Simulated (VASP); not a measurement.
# YMg2GaC6N6 (Fm-3m) in VASP: a series of runs, part 2 of 2

VASP 6.6.1. Earlier steps stand in the parts before.

### 4 Single point, PBE

The input, INCAR:

```
SYSTEM = YMg2GaC6N6
PREC     = Accurate       ! precision mode
ENCUT    = 600            ! plane-wave cutoff, eV
EDIFF    = 1E-6           ! SCF threshold, eV
ISMEAR   = 0              ! smearing method
SIGMA    = 0.1            ! smearing width, eV
LREAL    = Auto         
LASPH    = .TRUE.         ! aspherical terms in the spheres
NELM     = 120            ! most SCF steps
ALGO     = Normal         ! electronic algorithm
ISIF     = 2              ! what is computed and relaxed
LWAVE    = .FALSE.        ! write WAVECAR
LCHARG   = .FALSE.        ! write CHGCAR
GGA      = PE             ! functional
NBANDS   = 63             ! bands
GGA_COMPAT= .FALSE.
```

The input, KPOINTS:

```
regular mesh
0
G
  4 4 4
  0 0 0
```

The input, POSCAR:

```
YMg2GaC6N6
1.0
    0.0000000000      5.2760000000      5.2760000000
    5.2760000000      0.0000000000      5.2760000000
    5.2760000000      5.2760000000      0.0000000000
Y Mg Ga C N
1 2 1 6 6
Direct
    0.5000000000      0.5000000000      0.5000000000
    0.2500000000      0.2500000000      0.2500000000
    0.7500000000      0.7500000000      0.7500000000
    0.0000000000      0.0000000000      0.0000000000
    0.8203184200      0.1796815800      0.1796815800
    0.1796815800      0.8203184200      0.1796815800
    0.1796815800      0.1796815800      0.8203184200
    0.1796815800      0.8203184200      0.8203184200
    0.8203184200      0.1796815800      0.8203184200
    0.8203184200      0.8203184200      0.1796815800
    0.7094389700      0.2905610300      0.2905610300
    0.2905610300      0.7094389700      0.2905610300
    0.2905610300      0.2905610300      0.7094389700
    0.2905610300      0.7094389700      0.7094389700
    0.7094389700      0.2905610300      0.7094389700
    0.7094389700      0.7094389700      0.2905610300
```

Potentials or basis: VASP PAW PBE potentials, release 64 (Y_sv, Mg_sv, Ga_d, C, N).

Run with:

```sh
$ cat potpaw_PBE.64/Y_sv/POTCAR potpaw_PBE.64/Mg_sv/POTCAR potpaw_PBE.64/Ga_d/POTCAR potpaw_PBE.64/C/POTCAR potpaw_PBE.64/N/POTCAR > POTCAR
$ mpirun -np 1 vasp_std > vasp.out
```

OUTCAR:

```text
SYSTEM = YMg2GaC6N6
   PREC = Accurate
   ENCUT = 600
   EDIFF = 1E-6
   ISMEAR = 0
   LREAL = Auto
   LASPH = .TRUE.
   NELM = 120
   ISIF = 2
   GGA = PE

 ion  position               nearest neighbor table
   1  0.500  0.500  0.500-  11 2.21  12 2.21  13 2.21  14 2.21  15 2.21  16 2.21
   2  0.250  0.250  0.250-
   3  0.750  0.750  0.750-
   4  0.000  0.000  0.000-   5 1.90   6 1.90   7 1.90   8 1.90   9 1.90  10 1.90
   5  0.820  0.180  0.180-  11 1.17   4 1.90
   6  0.180  0.820  0.180-  12 1.17   4 1.90
   7  0.180  0.180  0.820-  13 1.17   4 1.90
   8  0.180  0.820  0.820-  14 1.17   4 1.90
   9  0.820  0.180  0.820-  15 1.17   4 1.90
  10  0.820  0.820  0.180-  16 1.17   4 1.90
  11  0.709  0.291  0.291-   5 1.17   1 2.21
  12  0.291  0.709  0.291-   6 1.17   1 2.21
  13  0.291  0.291  0.709-   7 1.17   1 2.21
  14  0.291  0.709  0.709-   8 1.17   1 2.21
  15  0.709  0.291  0.709-   9 1.17   1 2.21
  16  0.709  0.709  0.291-  10 1.17   1 2.21

  LATTYP: Found a face centered cubic cell.
 ALAT       =    10.5520000000

  Lattice vectors:

 A1 = (   0.0000000000,   5.2760000000,   5.2760000000)
 A2 = (   5.2760000000,   0.0000000000,   5.2760000000)
 A3 = (   5.2760000000,   5.2760000000,   0.0000000000)

Analysis of symmetry for initial positions (statically):
=====================================================================
 Subroutine PRICEL returns:
 Original cell was already a primitive cell.

 Routine SETGRP: Setting up the symmetry group for a
 face centered cubic supercell.

 Subroutine GETGRP returns: Found 48 space group operations
 (whereof 48 operations were pure point group operations)
 out of a pool of 48 trial point group operations.

The static configuration has the point symmetry O_h .

Analysis of symmetry for dynamics (positions and initial velocities):
=====================================================================
 Subroutine PRICEL returns:
 Original cell was already a primitive cell.

 Routine SETGRP: Setting up the symmetry group for a
 face centered cubic supercell.

 Subroutine GETGRP returns: Found 48 space group operations
 (whereof 48 operations were pure point group operations)
 out of a pool of 48 trial point group operations.

The dynamic configuration has the point symmetry O_h .

 Subroutine INISYM returns: Found 48 space group operations
 (whereof 48 operations are pure point group operations),
 and found     1 'primitive' translations

----------------------------------------------------------------------------------------

                                     Primitive cell

  volume of cell :     293.7273

  direct lattice vectors                    reciprocal lattice vectors
     0.000000000  5.276000000  5.276000000    -0.094768764  0.094768764  0.094768764
     5.276000000  0.000000000  5.276000000     0.094768764 -0.094768764  0.094768764
     5.276000000  5.276000000  0.000000000     0.094768764  0.094768764 -0.094768764

  length of vectors
     7.461390755  7.461390755  7.461390755     0.164144315  0.164144315  0.164144315

  position of ions in fractional coordinates (direct lattice)
[... 64 lines left out ...]
  0.000000  0.000000  0.000000      1.000000
  0.250000  0.000000  0.000000      8.000000
  0.500000  0.000000  0.000000      4.000000
  0.250000  0.250000  0.000000      6.000000
  0.500000  0.250000  0.000000     24.000000
 -0.250000  0.250000  0.000000     12.000000
  0.500000  0.500000  0.000000      3.000000
 -0.250000  0.500000  0.250000      6.000000
   k-points           NKPTS =      8   k-points in BZ     NKDIM =      8   number of bands    NBANDS=     63
   number of dos      NEDOS =    301   number of ions     NIONS =     16
   total plane-waves  NPLWV = 216000
   dimension x,y,z NGX =    60 NGY =   60 NGZ =   60
   dimension x,y,z NGXF=   120 NGYF=  120 NGZF=  120
   ions per type =               1   2   1   6   6
   NGX,Y,Z   is equivalent  to a cutoff of  13.37, 13.37, 13.37 a.u.
   NGXF,Y,Z  is equivalent  to a cutoff of  26.74, 26.74, 26.74 a.u.
 SYSTEM =  YMg2GaC6N6
   PREC   = accura    normal or accurate (medium, high low for compatibility)
   ISTART =      0    job   : 0-new  1-cont  2-samecut
   ICHARG =      2    charge: 1-file 2-atom 10-const
   ISPIN  =      1    spin polarized calculation?
   LNONCOLLINEAR =      F non collinear calculations
   LSORBIT =      F    spin-orbit coupling
   LASPH  =      T    aspherical Exc in radial PAW
   ENCUT  =  600.0 eV  44.10 Ry    6.64 a.u.  14.90 14.90 14.90*2*pi/ulx,y,z
   NELM   =    120;   NELMIN=  2; NELMDL= -5     # of ELM steps
   EDIFF  = 0.1E-05   stopping-criterion for ELM
   LREAL  =      T    real-space projection
   EDIFFG = 0.1E-04   stopping-criterion for IOM
   NSW    =      0    number of steps for IOM
   IBRION =     -1    ionic relax: 0-MD 1-quasi-New 2-CG
   NFREE  =      0    steps in history (QN), initial steepest desc. (CG)
   ISIF   =      2    stress and relaxation
   ISYM   =      2    0-nonsym 1-usesym 2-fastsym
   POTIM  = 0.5000    time-step for ionic-motion
   TEBEG  =    0.0;   TEEND  =   0.0 temperature during run
   PSTRESS=    0.0 pullay stress
   NELECT =      98.0000    total number of electrons
   NUPDOWN=      -1.0000    fix difference up-down
   EMIN   =  10.00;   EMAX   =-10.00  energy-range for DOS
   EFERMI =   0.00;   METHOD = LEGACY
   ISMEAR =     0;   SIGMA  =   0.10  broadening in eV -4-tet -1-fermi 0-gaus
   EFERMI_NEDOS =   21; number of points for ismear=-14 and -15
   IALGO  =     38    algorithm
   IMIX   =      4    mixing-type and parameters
     AMIX     =   0.40;   BMIX     =  1.00
     AMIX_MAG =   1.60;   BMIX_MAG =  1.00
  volume/ion in A,a.u.               =      18.36       123.89
  Fermi-wavevector in a.u.,A,eV,Ry     =   1.135452  2.145693 17.541325  1.289251
  Thomas-Fermi vector in A             =   2.272157
   LORBIT       =      0    0 simple, 1 ext, 2 COOP (PROOUT), +10 PAW based schemes
   GGA     = PE    functional components
   LHFCALC =     F    Hartree Fock is set to
   AEXX    =    0.0000 exact exchange contribution
   IVDW    =     0    specifies the selected vdW correction
   LEPSILON=     F    determine dielectric tensor
   LRPA    =     F    only Hartree local field effects (RPA)
 non-spin polarized calculation
 Gauss-broadening in eV      SIGMA  =   0.10
  energy-cutoff  :      600.00
  volume of cell :      293.73
 maximum number of plane-waves:      9841
   NGX = 29   NGY = 29   NGZ = 29

 number of electron      98.0000029 magnetization

 Free energy of the ion-electron system (eV)
  ---------------------------------------------------
  ext. energy  EPLUGINS =         0.00000000
  ---------------------------------------------------
  free energy    TOTEN  =      -110.03288434 eV

  energy without entropy =     -110.00952524  energy(sigma->0) =     -110.02120479

 E-fermi :   1.5989     XC(G=0):  -8.0865

 val. band max:        1.5937585120   @ k =   0.0000   0.0000   0.0000
 cond. band min:       1.6316294430   @ k =   0.2500   0.2500   0.0000
 fundamental gap:      0.0378709310
 Fermi energy:         1.5989086447

 k-point     1 :       0.0000    0.0000    0.0000
  band No.  band energies     occupation
      1     -74.0445      2.00000
      2     -74.0445      2.00000
      3     -40.8658      2.00000
      4     -40.8266      2.00000
      5     -40.8266      2.00000
      6     -40.8266      2.00000
[... 501 lines left out ...]
     60       4.6388      0.00000
     61       4.6418      0.00000
 [bands above 61 left out]

------------------------ aborting loop because EDIFF is reached ----------------------------------------

  FORCE on cell =-STRESS in cart. coord.  units (eV):
  Direction    XX          YY          ZZ          XY          YZ          ZX
  --------------------------------------------------------------------------------------
  -------------------------------------------------------------------------------------
  Total       27.1299492     27.1299492     27.1299492     -0.0000000      0.0000000      0.0000000
  in kB      147.9841516    147.9841516    147.9841516     -0.0000000      0.0000000      0.0000000
  external PRESSURE =     147.9841516 kB  Pullay stress =       0.0000000 kB

 VOLUME and BASIS-vectors are now :
 -----------------------------------------------------------------------------
  energy-cutoff  :      600.00
  volume of cell :      293.73
      direct lattice vectors                 reciprocal lattice vectors
     0.000000000  5.276000000  5.276000000    -0.094768764  0.094768764  0.094768764
     5.276000000  0.000000000  5.276000000     0.094768764 -0.094768764  0.094768764
     5.276000000  5.276000000  0.000000000     0.094768764  0.094768764 -0.094768764

 POSITION                                       TOTAL-FORCE (eV/Angst)
 -----------------------------------------------------------------------------------
      5.27600      5.27600      5.27600         0.000000      0.000000      0.000000
      2.63800      2.63800      2.63800         0.000000      0.000000      0.000000
      7.91400      7.91400      7.91400         0.000000      0.000000      0.000000
      0.00000      0.00000      0.00000         0.000000      0.000000      0.000000
      1.89600      5.27600      5.27600         3.624149      0.000000      0.000000
      5.27600      1.89600      5.27600         0.000000      3.624149      0.000000
[... 8 lines left out ...]
      5.27600      7.48600      5.27600         0.000000      1.402531      0.000000
      5.27600      5.27600      7.48600         0.000000      0.000000      1.402531
 -----------------------------------------------------------------------------------
    total drift:                                0.000000      0.000000      0.000000

  FREE ENERGIE OF THE ION-ELECTRON SYSTEM (eV)
  ---------------------------------------------------
  free  energy   TOTEN  =      -110.0328843390 eV

  energy  without entropy=     -110.0095252366  energy(sigma->0) =     -110.02120479
```

Wall time 7.1 min (1 thread of Intel Xeon 6975P-C (Granite Rapids), shared host); peak memory 0.59 GiB.

What came out:

```
Free energy   : -110.0329 eV
Pressure      : 14.8 GPa
Largest force : 3.624 eV/Å
```

Forces in eV/Å, atoms in the order of the input:
```
Y    0.000  0.000  0.000
Mg   0.000  0.000  0.000
Mg   0.000  0.000  0.000
Ga   0.000  0.000  0.000
C    3.624  0.000  0.000
C    0.000  3.624  0.000
C    0.000  0.000  3.624
C   -3.624  0.000  0.000
C    0.000 -3.624  0.000
C    0.000  0.000 -3.624
N   -1.403  0.000  0.000
N    0.000 -1.403  0.000
N    0.000  0.000 -1.403
N    1.403  0.000  0.000
N    0.000  1.403  0.000
N    0.000  0.000  1.403
```

Caveat: the cutoff is under 1.25 times the usual one of these potentials, so pressure, stress and relaxed cells hold a basis-set (Pulay) error; the cell stands under pressure; forces of over 1 eV/Å act on the atoms, so gaps and moduli don't describe the material at rest.

### 5 Overview

```tsv
potentials or basis	spin	cutoff (eV)	mended	pressure (GPa)	largest force (eV/Å)
VASP PAW PBE potentials, release 64 (Y_sv, Mg, Ga_d, C, N)	collinear, ferromagnetic start	520	-	15.0	3.61
VASP PAW PBE potentials, release 64 (Y_sv, Mg_sv, Ga_d, C, N)	off	750	yes	14.7	3.64
VASP PAW PBE potentials, release 64 (Y_sv, Mg_sv, Ga_d, C, N)	off	600	-	14.8	3.62
```

Alike in all rows: task single point; level PBE; cell as given; k mesh 4 × 4 × 4; smearing gaussian 0.1 eV.

Caveats: the cell stands under pressure; forces of over 1 eV/Å act on the atoms, so gaps and moduli don't describe the material at rest; the cutoff is under 1.25 times the usual one of these potentials, so pressure, stress and relaxed cells hold a basis-set (Pulay) error (at least some runs).

Absolute energies hang on the potentials; compare differences alone.

A second look at the settings:

A setting needs another look in one of the VASP runs behind these results (YMg2GaC6N6, PBE, 4×4×4 mesh, Y_sv Mg_sv Ga_d). ENCUT = 600 eV leaves little margin over the default cutoff (ENMAX) of the Mg_sv potential. An incomplete basis shows most in the stress, where it acts as a false pressure (Pulay stress), and so also in a relaxed cell. The usual choice for stresses is about 1.3 times the largest ENMAX.

The run was repeated with this line in the INCAR, all else as before:

```
ENCUT = 650
```

|  | first run | second run |
| --- | --- | --- |
| pressure (GPa) | 14.80 | 14.70 |
| largest force on an atom (eV/Å) | 3.624 | 3.632 |

Here the values hardly move, which could only be known by checking.

Both runs used VASP 6.6.1, the later one in a build with local bug fixes that don't change this comparison. The second took 297 s on one core of an Intel Xeon 6975P-C, on a shared host.
